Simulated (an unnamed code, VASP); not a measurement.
# W2N: VASP beside the unnamed code, part 2 of 2

Wanted: the spread between two codes on one cell, functional and k mesh. The cell is taken from a series of runs on this material, whose earlier steps may have relaxed, scaled, displaced or heated it; both programs get it as it stands.

VASP 6.6.1 and the unnamed code.

So far: Starting point; the unnamed code: zone-centre phonons, PBE.

### Step 3. VASP: zone-centre phonons, PBE

Level of this step: PBE, no spin polarisation; plane waves and PAW (N, W) (VASP).

The same cell, functional, mesh and smearing now go to VASP, with its own data sets.

Lines of VASP's logs that name or quote its potential files are left out.

The input, INCAR:

```
SYSTEM = W2N
PREC = Accurate
ENCUT = 600
EDIFF = 1E-08
NELM = 120
ISMEAR = 1
SIGMA = 0.2
LREAL = .FALSE.
ALGO = Normal
GGA = PE
NBANDS = 14
LASPH = .TRUE.
LORBIT = 11
LWAVE = .FALSE.
LCHARG = .FALSE.
ISIF = 2
LDIPOL = .TRUE.
IDIPOL = 3
DIPOL = 0.5 0.5 0.338
LVHAR = .TRUE.
IBRION = 8
GGA_COMPAT = .FALSE.
NELMDL = -8
KPAR = 2
```

The input, POSCAR:

```
W2N
1.0
    2.8908605691      0.0000000000      0.0000000000
   -1.4454302846      2.4072679729      0.0000000000
    0.0000000000      0.0000000000     29.6237063742
N W
1 2
Direct
    0.0000000000      0.0000000000      0.3375674831
    0.3387147543      0.6774295086      0.3850806675
    0.6612852457      0.3225704914      0.2900542987
```

The input, KPOINTS:

```
Automatic mesh
0
Gamma
18 18 1
0 0 0
```

Potentials, in the order of the species: N and W (PBE family, release 64).

The run is started by

```
mpirun -np 2 vasp_std
```

Numbers of over 12 decimals in the logs are rounded to 6 here.

The program printed:

```text
[banner, memory and clock lines left out]
running    2 mpi-ranks, on    1 nodes
 distrk:  each k-point on    1 cores,    2 groups
 distr:  one band on    1 cores,    1 groups

 POSCAR found type information on POSCAR N W
 POSCAR found :  2 types and       3 ions
 LDA part: xc-table for (Slater+PW92), standard interpolation
 POSCAR, INCAR and KPOINTS ok, starting setup
 FFT: planning ... GRIDC
 FFT: planning ... GRID_SOFT
 FFT: planning ... GRID
 WAVECAR not read
 entering main loop
       N       E                     dE             d eps       ncg     rms          rms(c)
DAV:   1     0.125295695783E+03    0.12530E+03   -0.58927E+03  2548   0.952E+02
DAV:   2    -0.175686278065E+02   -0.14286E+03   -0.13501E+03  4450   0.194E+02
DAV:   3    -0.344897134362E+02   -0.16921E+02   -0.16481E+02  3596   0.818E+01
[... 8 lines left out ...]
DAV:  12    -0.314157066099E+02    0.95097E-02   -0.46420E-02  3214   0.164E+00    0.624E-01
DAV:  13    -0.314150289817E+02    0.67763E-03   -0.42620E-03  3558   0.464E-01    0.770E-02
DAV:  14    -0.314149179779E+02    0.11100E-03   -0.29562E-04  3286   0.139E-01    0.318E-02
[...]
DAV:  22    -0.314150028007E+02   -0.56206E-05   -0.25908E-07  2888   0.124E-03    0.186E-04
DAV:  23    -0.314150054742E+02   -0.26735E-05   -0.59793E-08  2630   0.585E-04    0.109E-04
DAV:  24    -0.314150068417E+02   -0.13675E-05   -0.35049E-08  2544   0.482E-04    0.144E-04
DAV:  25    -0.314150073478E+02   -0.50612E-06   -0.92315E-09  2252   0.304E-04    0.874E-05
DAV:  26    -0.314150075227E+02   -0.17491E-06   -0.21339E-09  2008   0.170E-04    0.733E-05
DAV:  27    -0.314150075770E+02   -0.54204E-07   -0.69205E-10  1640   0.931E-05    0.344E-05
DAV:  28    -0.314150075985E+02   -0.21591E-07   -0.28582E-10  1604   0.695E-05    0.148E-05
DAV:  29    -0.314150076052E+02   -0.66989E-08   -0.59054E-11  1442   0.389E-05
   1 F= -.31415008E+02 E0= -.31415324E+02  d E =0.949730E-03
 Linear response reoptimize wavefunctions to high precision
DAV:   1    -0.314150076082E+02   -0.29249E-08   -0.17229E-11  2066   0.249E-05
DAV:   2    -0.314150076082E+02   -0.21828E-10    0.18531E-11  1436   0.730E-06
 Linear response DOF=           6
 Linear response progress:
  Degree of freedom:   1/  6
       N       E                     dE             d eps       ncg     rms          rms(c)
RMM:   1    -0.224684055426E+00   -0.22468E+00    0.21568E-01  5850   0.321E+00
RMM:   2    -0.226158234552E+00   -0.14742E-02   -0.10028E-02  4136   0.708E-01    0.262E-01
RMM:   3    -0.227297736741E+00   -0.11395E-02   -0.14129E-03  4286   0.214E-01    0.144E-01
[... 5 lines left out ...]
RMM:   9    -0.228797774067E+00   -0.32451E-06   -0.27942E-08  4887   0.191E-04    0.491E-05
RMM:  10    -0.228797701722E+00    0.72345E-07   -0.12384E-08  4866   0.732E-05    0.138E-05
RMM:  11    -0.228797650415E+00    0.51307E-07    0.84695E-09  4692   0.458E-05    0.532E-06
RMM:  12    -0.228797720543E+00   -0.70129E-07   -0.40437E-09  4887   0.305E-05    0.106E-06
RMM:  13    -0.228797724447E+00   -0.39040E-08    0.47070E-08  4840   0.226E-05    0.587E-07
 first order change of Fermi-energy  -0.16755E-02
 force on displaced ion       1 direction 1 :  -3.969   0.000   0.000
 Linear response progress:
  Degree of freedom:   2/  6
       N       E                     dE             d eps       ncg     rms          rms(c)
RMM:   1    -0.224973749309E+00   -0.22497E+00    0.19873E-01  5787   0.319E+00
RMM:   2    -0.225861024237E+00   -0.88727E-03   -0.10242E-02  4124   0.695E-01    0.258E-01
RMM:   3    -0.227063547868E+00   -0.12025E-02   -0.14655E-03  4275   0.212E-01    0.141E-01
RMM:   4    -0.229100176065E+00   -0.20366E-02   -0.76971E-04  4107   0.169E-01    0.101E-01
RMM:   5    -0.228753404639E+00    0.34677E-03   -0.21069E-04  4274   0.795E-02    0.265E-02
RMM:   6    -0.228680160803E+00    0.73244E-04   -0.19253E-05  4289   0.253E-02    0.360E-03
RMM:   7    -0.228630881704E+00    0.49279E-04   -0.17874E-06  4658   0.654E-03    0.100E-03
RMM:   8    -0.228627828497E+00    0.30532E-05   -0.35935E-07  4585   0.156E-03    0.374E-04
RMM:   9    -0.228627359741E+00    0.46876E-06    0.12219E-07  4948   0.469E-04    0.103E-04
RMM:  10    -0.228627880920E+00   -0.52118E-06    0.35112E-07  4725   0.181E-04    0.314E-05
[...]
RMM:   6    -0.268456480601E+00    0.21285E-03   -0.31094E-04  3930   0.100E-01    0.157E-02
RMM:   7    -0.268339956494E+00    0.11652E-03   -0.23913E-05  4531   0.214E-02    0.691E-03
RMM:   8    -0.268323844371E+00    0.16112E-04   -0.43298E-06  4385   0.809E-03    0.360E-03
RMM:   9    -0.268342371852E+00   -0.18527E-04   -0.14778E-06  4709   0.386E-03    0.128E-03
RMM:  10    -0.268364801979E+00   -0.22430E-04   -0.11925E-07  4392   0.311E-03    0.693E-04
RMM:  11    -0.268373230861E+00   -0.84289E-05   -0.17714E-06  4690   0.202E-03    0.394E-04
RMM:  12    -0.268374409486E+00   -0.11786E-05    0.13907E-08  4722   0.153E-03    0.219E-04
RMM:  13    -0.268371764377E+00    0.26451E-05   -0.78040E-07  4743   0.108E-03    0.132E-04
RMM:  14    -0.268370181795E+00    0.15826E-05    0.59723E-07  4655   0.469E-04    0.731E-05
RMM:  15    -0.268368598556E+00    0.15832E-05   -0.17043E-07  4657   0.386E-04    0.352E-05
RMM:  16    -0.268367639141E+00    0.95942E-06    0.10561E-07  4595   0.177E-04    0.173E-05
RMM:  17    -0.268367477433E+00    0.16171E-06   -0.44914E-08  4641   0.849E-05    0.532E-06
RMM:  18    -0.268367471270E+00    0.61629E-08   -0.66447E-08  4525   0.648E-05    0.684E-06
 first order change of Fermi-energy   0.39727E-02
 force on displaced ion       1 direction 3 :   0.000  -0.308 -15.483
 Linear response progress:
  Degree of freedom:   4/  6
       N       E                     dE             d eps       ncg     rms          rms(c)
RMM:   1    -0.109789612762E+00   -0.10979E+00   -0.98100E-02  7746   0.201E+00
RMM:   2    -0.107217137204E+00    0.25725E-02   -0.45567E-03  7065   0.433E-01    0.199E-01
RMM:   3    -0.106252263709E+00    0.96487E-03   -0.66173E-04  7642   0.131E-01    0.118E-01
RMM:   4    -0.105698475486E+00    0.55379E-03   -0.59804E-04  7461   0.147E-01    0.256E-02
RMM:   5    -0.105716752778E+00   -0.18277E-04   -0.60927E-05  8317   0.334E-02    0.259E-02
RMM:   6    -0.105703379239E+00    0.13374E-04   -0.13460E-05  7741   0.179E-02    0.246E-03
RMM:   7    -0.105705902640E+00   -0.25234E-05   -0.16071E-06  8591   0.451E-03    0.813E-04
RMM:   8    -0.105705056848E+00    0.84579E-06   -0.95599E-08  8691   0.114E-03    0.375E-04
RMM:   9    -0.105704589742E+00    0.46711E-06   -0.80093E-08  8564   0.475E-04    0.739E-05
RMM:  10    -0.105704421774E+00    0.16797E-06   -0.53106E-08  9063   0.163E-04    0.333E-05
RMM:  11    -0.105704354561E+00    0.67213E-07   -0.63761E-08  8622   0.740E-05    0.965E-06
RMM:  12    -0.105704372246E+00   -0.17684E-07   -0.37909E-08  9189   0.320E-05    0.429E-06
RMM:  13    -0.105704378006E+00   -0.57605E-08   -0.52410E-09  8666   0.198E-05    0.802E-07
 first order change of Fermi-energy   0.51903E-03
 force on displaced ion       2 direction 1 :  -3.060   0.012   0.009
 Linear response progress:
  Degree of freedom:   5/  6
       N       E                     dE             d eps       ncg     rms          rms(c)
RMM:   1    -0.110437209434E+00   -0.11044E+00   -0.10059E-01  4286   0.202E+00
RMM:   2    -0.107612857783E+00    0.28244E-02   -0.44937E-03  3914   0.432E-01    0.202E-01
RMM:   3    -0.106537286609E+00    0.10756E-02   -0.68001E-04  4175   0.137E-01    0.119E-01
RMM:   4    -0.106025928447E+00    0.51136E-03   -0.69105E-04  4173   0.157E-01    0.478E-02
RMM:   5    -0.105942374951E+00    0.83553E-04   -0.84933E-05  4434   0.416E-02    0.199E-02
RMM:   6    -0.105944181856E+00   -0.18069E-05   -0.92893E-06  4427   0.149E-02    0.389E-03
RMM:   7    -0.105945876165E+00   -0.16943E-05   -0.12041E-06  4769   0.506E-03    0.898E-04
RMM:   8    -0.105945741524E+00    0.13464E-06   -0.10626E-07  4718   0.129E-03    0.490E-04
RMM:   9    -0.105945028940E+00    0.71258E-06   -0.71791E-10  4684   0.548E-04    0.944E-05
RMM:  10    -0.105944829146E+00    0.19979E-06   -0.11328E-07  4969   0.174E-04    0.386E-05
RMM:  11    -0.105944774950E+00    0.54196E-07   -0.40082E-08  4713   0.832E-05    0.216E-05
RMM:  12    -0.105944783872E+00   -0.89224E-08   -0.42632E-08  4670   0.625E-05    0.102E-05
 first order change of Fermi-energy  -0.73215E-01
 force on displaced ion       2 direction 2 :   0.000  -3.337  -0.497
 Linear response progress:
  Degree of freedom:   6/  6
       N       E                     dE             d eps       ncg     rms          rms(c)
RMM:   1    -0.183780050786E+00   -0.18378E+00   -0.20776E-02  6706   0.280E+00
RMM:   2    -0.177197650804E+00    0.65824E-02   -0.14942E-02  4088   0.101E+00    0.840E-01
RMM:   3    -0.439069910295E+00   -0.26187E+00   -0.28973E-01  5705   0.208E+00    0.254E+00
[... 8 lines left out ...]
RMM:  12    -0.147998922813E+00   -0.13757E-04   -0.13546E-06  4588   0.196E-03    0.255E-04
RMM:  13    -0.147997708910E+00    0.12139E-05   -0.31447E-07  4721   0.114E-03    0.155E-04
RMM:  14    -0.147995034261E+00    0.26746E-05    0.24638E-07  4709   0.940E-04    0.776E-05
[...]
RMM:  18    -0.147991936014E+00    0.14728E-06   -0.34230E-08  4522   0.830E-05    0.885E-06
RMM:  19    -0.147991972802E+00   -0.36788E-07    0.58391E-08  4752   0.401E-05    0.681E-06
RMM:  20    -0.147992101128E+00   -0.12833E-06    0.42328E-08  4501   0.319E-05    0.620E-06
RMM:  21    -0.147992305401E+00   -0.20427E-06   -0.93418E-09  4369   0.225E-05    0.418E-06
RMM:  22    -0.147992507622E+00   -0.20222E-06    0.36986E-09  4188   0.202E-05    0.180E-06
RMM:  23    -0.147992569387E+00   -0.61765E-07   -0.35231E-09  4417   0.149E-05    0.619E-07
RMM:  24    -0.147992596352E+00   -0.26965E-07    0.29787E-10  4124   0.130E-05    0.205E-07
RMM:  25    -0.147992592128E+00    0.42240E-08    0.12128E-10  2374   0.116E-05    0.128E-07
 first order change of Fermi-energy  -0.59563E+00
 force on displaced ion       2 direction 3 :   0.000  -0.502 -12.939
 Linear response finished
```

From OUTCAR (step 3):

```text
ion  position               nearest neighbor table
   1  0.000  0.000  0.338-   2 2.15   3 2.15   2 2.16   3 2.16   2 2.16   3 2.16
   2  0.339  0.677  0.385-   1 2.15   1 2.16   1 2.16   3 3.22   3 3.28   3 3.28
   3  0.661  0.323  0.290-   1 2.15   1 2.16   1 2.16   2 3.22   2 3.28   2 3.28

  LATTYP: Found a base centered orthorhombic cell.
 ALAT       =     2.8908605691
 B/A-ratio  =     1.6654334689
 C/A-ratio  =    10.2473660234

 Subroutine GETGRP returns: Found  4 space group operations
 (whereof  2 operations were pure point group operations)

The static configuration has the point symmetry C_1h.
 The point group associated with its full space group is C_2h.

 Found     91 irreducible k-points:

   k-points           NKPTS =     91   k-points in BZ     NKDIM =     91   number of bands    NBANDS=     14

   dimension x,y,z NGX =    24 NGY =   24 NGZ =  240
   dimension x,y,z NGXF=    48 NGYF=   48 NGZF=  480

   ENCUT  =  600.0 eV  44.10 Ry    6.64 a.u.   5.77  5.61 59.17*2*pi/ulx,y,z

   NELECT =      17.0000    total number of electrons

 k-points in reciprocal lattice and weights: Automatic mesh
   0.00000000  0.00000000  0.00000000       0.003
   0.05555556  0.00000000  0.00000000       0.012
   0.11111111  0.00000000  0.00000000       0.012
   0.16666667  0.00000000  0.00000000       0.012
   0.22222222 -0.00000000  0.00000000       0.012
   0.27777778  0.00000000  0.00000000       0.012
   0.33333333  0.00000000  0.00000000       0.012
   0.38888889 -0.00000000  0.00000000       0.012
   0.44444444 -0.00000000  0.00000000       0.012
[...]
0.11111111  0.44444444  0.00000000       0.006
   0.00000000  0.50000000  0.00000000       0.003

 dipolmoment           0.000000      0.000000      0.000000 electrons x Angstroem

 average (electrostatic) potential at core
       1 -73.5444       2 -49.1567       3 -49.1567

  Total       -3.6792662     -1.8551497     -0.1240444      0.0000000     -0.0002005      0.0000000
  in kB      -28.5943888    -14.4177853     -0.9640437      0.0000000     -0.0015584      0.0000000
  external PRESSURE =     -14.6587393 kB  Pullay stress =       0.0000000 kB

  energy-cutoff  :      600.00
  volume of cell :      206.15
      direct lattice vectors                 reciprocal lattice vectors
     2.890860569  0.000000000  0.000000000     0.345917756  0.207704338  0.000000000
    -1.445430285  2.407267973  0.000000000     0.000000000  0.415408675  0.000000000
     0.000000000  0.000000000 29.623706374     0.000000000  0.000000000  0.033756748

 POSITION                                       TOTAL-FORCE (eV/Angst)
 -----------------------------------------------------------------------------------
      0.00000      0.00000     10.00000         0.000000      0.000000      0.000000
     -0.00000      1.63075     11.40752        -0.000000      0.000002     -0.031516
      1.44543      0.77651      8.59248         0.000000     -0.000002      0.031516
 -----------------------------------------------------------------------------------
    total drift:                               -0.000000      0.000000      0.000001

 Eigenvectors and eigenvalues of the dynamical matrix
 ----------------------------------------------------

   1 f  =   16.991493 THz   106.760700 2PiTHz  566.775201 cm-1    70.271137 meV
             X         Y         Z           dx          dy          dz
      0.000000  0.000000 10.000000    -0.000000    0.027082    0.967575
     -0.000000  1.630754 11.407517     0.000000   -0.003928   -0.177530
      1.445430  0.776514  8.592483     0.000000   -0.003928   -0.177530

   2 f  =    8.482094 THz    53.294570 2PiTHz  282.932211 cm-1    35.079108 meV
             X         Y         Z           dx          dy          dz
      0.000000  0.000000 10.000000    -0.981367    0.000000   -0.000000
     -0.000000  1.630754 11.407517     0.135865   -0.000000    0.000000
      1.445430  0.776514  8.592483     0.135865   -0.000000    0.000000

   3 f  =    7.668823 THz    48.184637 2PiTHz  255.804406 cm-1    31.715690 meV
             X         Y         Z           dx          dy          dz
      0.000000  0.000000 10.000000     0.000000    0.981433   -0.026636
     -0.000000  1.630754 11.407517    -0.000000   -0.134209    0.005244
      1.445430  0.776514  8.592483    -0.000000   -0.134209    0.005244

   4 f  =    4.160636 THz    26.142050 2PiTHz  138.783893 cm-1    17.207002 meV
             X         Y         Z           dx          dy          dz
      0.000000  0.000000 10.000000    -0.000000   -0.000000   -0.000000
     -0.000000  1.630754 11.407517    -0.000000    0.067464    0.703881
      1.445430  0.776514  8.592483     0.000000   -0.067464   -0.703881

   5 f  =    2.578169 THz    16.199115 2PiTHz   85.998466 cm-1    10.662446 meV
             X         Y         Z           dx          dy          dz
      0.000000  0.000000 10.000000     0.000000    0.000000    0.000000
     -0.000000  1.630754 11.407517     0.000000   -0.703881    0.067464
      1.445430  0.776514  8.592483    -0.000000    0.703881   -0.067464

   6 f  =    2.340645 THz    14.706703 2PiTHz   78.075498 cm-1     9.680124 meV
             X         Y         Z           dx          dy          dz
      0.000000  0.000000 10.000000     0.000000   -0.000000    0.000000
     -0.000000  1.630754 11.407517     0.707107    0.000000   -0.000000
      1.445430  0.776514  8.592483    -0.707107   -0.000000    0.000000

   7 f/i=    0.005357 THz     0.033657 2PiTHz    0.178679 cm-1     0.022153 meV
             X         Y         Z           dx          dy          dz
      0.000000  0.000000 10.000000     0.192141    0.000000    0.000000
     -0.000000  1.630754 11.407517     0.693931    0.000000    0.000000
      1.445430  0.776514  8.592483     0.693931    0.000000    0.000000

   8 f/i=    0.012800 THz     0.080428 2PiTHz    0.426977 cm-1     0.052938 meV
             X         Y         Z           dx          dy          dz
      0.000000  0.000000 10.000000    -0.000000    0.189882   -0.000839
     -0.000000  1.630754 11.407517    -0.000000    0.694235   -0.003164
      1.445430  0.776514  8.592483    -0.000000    0.694235   -0.003164

   9 f/i=    1.040375 THz     6.536866 2PiTHz   34.703160 cm-1     4.302642 meV
             X         Y         Z           dx          dy          dz
      0.000000  0.000000 10.000000     0.000000   -0.000383   -0.251173
     -0.000000  1.630754 11.407517     0.000000   -0.003218   -0.684431
      1.445430  0.776514  8.592483     0.000000   -0.003218   -0.684431

 ELASTIC MODULI CONTR FROM IONIC RELAXATION (kBar)
 Direction    XX          YY          ZZ          XY          YZ          ZX
 --------------------------------------------------------------------------------
 XX        -436.1644   -313.9836   -384.0230      0.0000     31.1313     -0.0000
 YY        -313.9836   -362.3166   -369.2654      0.0000    -51.5498      0.0000
 ZZ        -384.0230   -369.2654   -401.3267      0.0000    -22.9600      0.0000
 XY           0.0000      0.0000      0.0000    -20.6777      0.0000     43.3763
 YZ          31.1313    -51.5498    -22.9600      0.0000    -42.3587      0.0000
 ZX          -0.0000      0.0000      0.0000     43.3763      0.0000    -90.9918
 --------------------------------------------------------------------------------

 vacuum level on the upper side and lower side of the slab         2.551         2.551
```

This run has no spin polarisation, so a moment on W, if there is one, isn't seen. Its electron count is odd, so without a moment it is a metal by construction. Energies printed during the response cycles are not total energies of the cell. The data set W keeps the semicore shell frozen, which is cheaper and a little less accurate.

### Step 4. Side by side

Known differences besides the potentials themselves: the unnamed code cuts the interaction across the vacuum, VASP repeats the sheet with a dipole correction (LDIPOL); the data sets hold 33 valence electrons in the unnamed code (on its PAW soft_1 files) and 17 in VASP; the cutoff is 420 eV in the unnamed code and 600 eV in VASP. Total energies have different zeros and are not compared.

Both answers:

```tsv
quantity	unnamed code	VASP	difference
frequency 1 of the sorted lists (cm⁻¹)	0.0	-34.7	+34.7
```

That frequency is where the two lists differ most. Here are all the zone-centre modes by rising frequency (cm⁻¹; imaginary ones negative). Three are rigid translations and should lie at zero:

```tsv
program	modes
unnamed code	0.0, 0.0, 0.0, 74.9, 83.4, 137.2, 238.4, 271.1, 597.5
VASP	-34.7, -0.4, -0.2, 78.1, 86.0, 138.8, 255.8, 282.9, 566.8
```

Not compared: the zone-centre modes one by one (VASP has an acoustic mode far from zero). Where the cell holds vacuum, a pressure given here is an average over it and none of the material.

### Step 5. Summary of results

```json
{
 "difference in frequency 1 of the sorted lists (zone-centre phonons, PBE)": "35 cm⁻¹"
}
```

**Reading.** The difference in frequency 1 of the sorted lists is 35 cm⁻¹ (zone-centre phonons, PBE). The data sets hold unlike numbers of valence electrons (33 in the unnamed code and 17 in VASP), so part of the differences may come from the potentials. What causes the difference of the zone-centre phonons, PBE pair stays open here. How closely two codes agree says nothing of how well the functional describes the real material.

### A fault in the set-up: the dipole correction in a response run

The input of VASP's phonon run in step 3 combines linear response (IBRION = 8) with the dipole correction (LDIPOL). VASP doesn't warn of that, but in this version the combination can spoil the modes that move atoms along the normal. The modes show it: a free slab can be moved in any direction at no cost, so three of them must be zero, yet only two lie within 10 cm⁻¹ of zero.

The rerun leaves the dipole correction out. Changes to INCAR:

```diff
-LDIPOL = .TRUE.
-IDIPOL = 3
-DIPOL = 0.5 0.5 0.338
-LVHAR = .TRUE.
-KPAR = 2
+KPAR = 8
```

KPAR shares the k points among the ranks. Before and after:

| run | LDIPOL |
| --- | --- |
| first run | on |
| rerun | off |
| finite displacements | on |

The modes in cm⁻¹, with imaginary ones negative and each column sorted, so that a row need not be the same vibration throughout:

| no. | first run | rerun | finite displacements | unnamed code, unchanged |
| --- | --- | --- | --- | --- |
| 1 | -34.7 | -0.5 | -0.1 | 0.0 |
| 2 | -0.4 | -0.3 | 0.0 | 0.0 |
| 3 | -0.2 | -0.2 | 0.0 | 0.0 |
| 4 | 78.1 | 78.1 | 77.5 | 74.9 |
| 5 | 86.0 | 86.0 | 85.6 | 83.4 |
| 6 | 138.8 | 139.0 | 138.4 | 137.2 |
| 7 | 255.8 | 255.8 | 254.5 | 238.4 |
| 8 | 282.9 | 282.9 | 282.3 | 271.1 |
| 9 | 566.8 | 611.6 | 611.4 | 597.5 |

Finite displacements (IBRION = 6) are an independent check, and do work with the dipole correction. Row by row, the rerun and that check differ by at most 1.4 cm⁻¹. Differences are taken before rounding. The first run was on 2 MPI ranks of Intel Xeon Platinum 8259CL at 2.50GHz (Skylake/Cascade Lake), shared host. The new runs used another build of VASP 6.6.1, on 8 MPI ranks of AMD EPYC (Zen 4) in a virtual machine, shared host.

Row by row, the first run and the rerun differ most at no. 1 (-34.7 against -0.5 cm⁻¹) and no. 9 (566.8 against 611.6 cm⁻¹). Row by row, the rerun and the unnamed code differ most at no. 7 (255.8 against 238.4 cm⁻¹), no. 8 (282.9 against 271.1 cm⁻¹) and no. 9 (611.6 against 597.5 cm⁻¹). These values supersede the first ones. Other numbers and conclusions above still rest on the first settings, and may be off too.

[Lines on the potential files, build, host, timing and source positions are cut from VASP's logs without a mark.]

[Logs are printed without paths, hosts, clocks, repeated set-up lines and the standing remarks that a program may print on its own settings, such as how far it seeks lower states.]

[Hosts, paths, dates, database ids (printed as entryN), source tags and the programs' standing remarks are cut or masked in the printed files.]

[VASP runs that did not converge can be left out without a line of their own.]
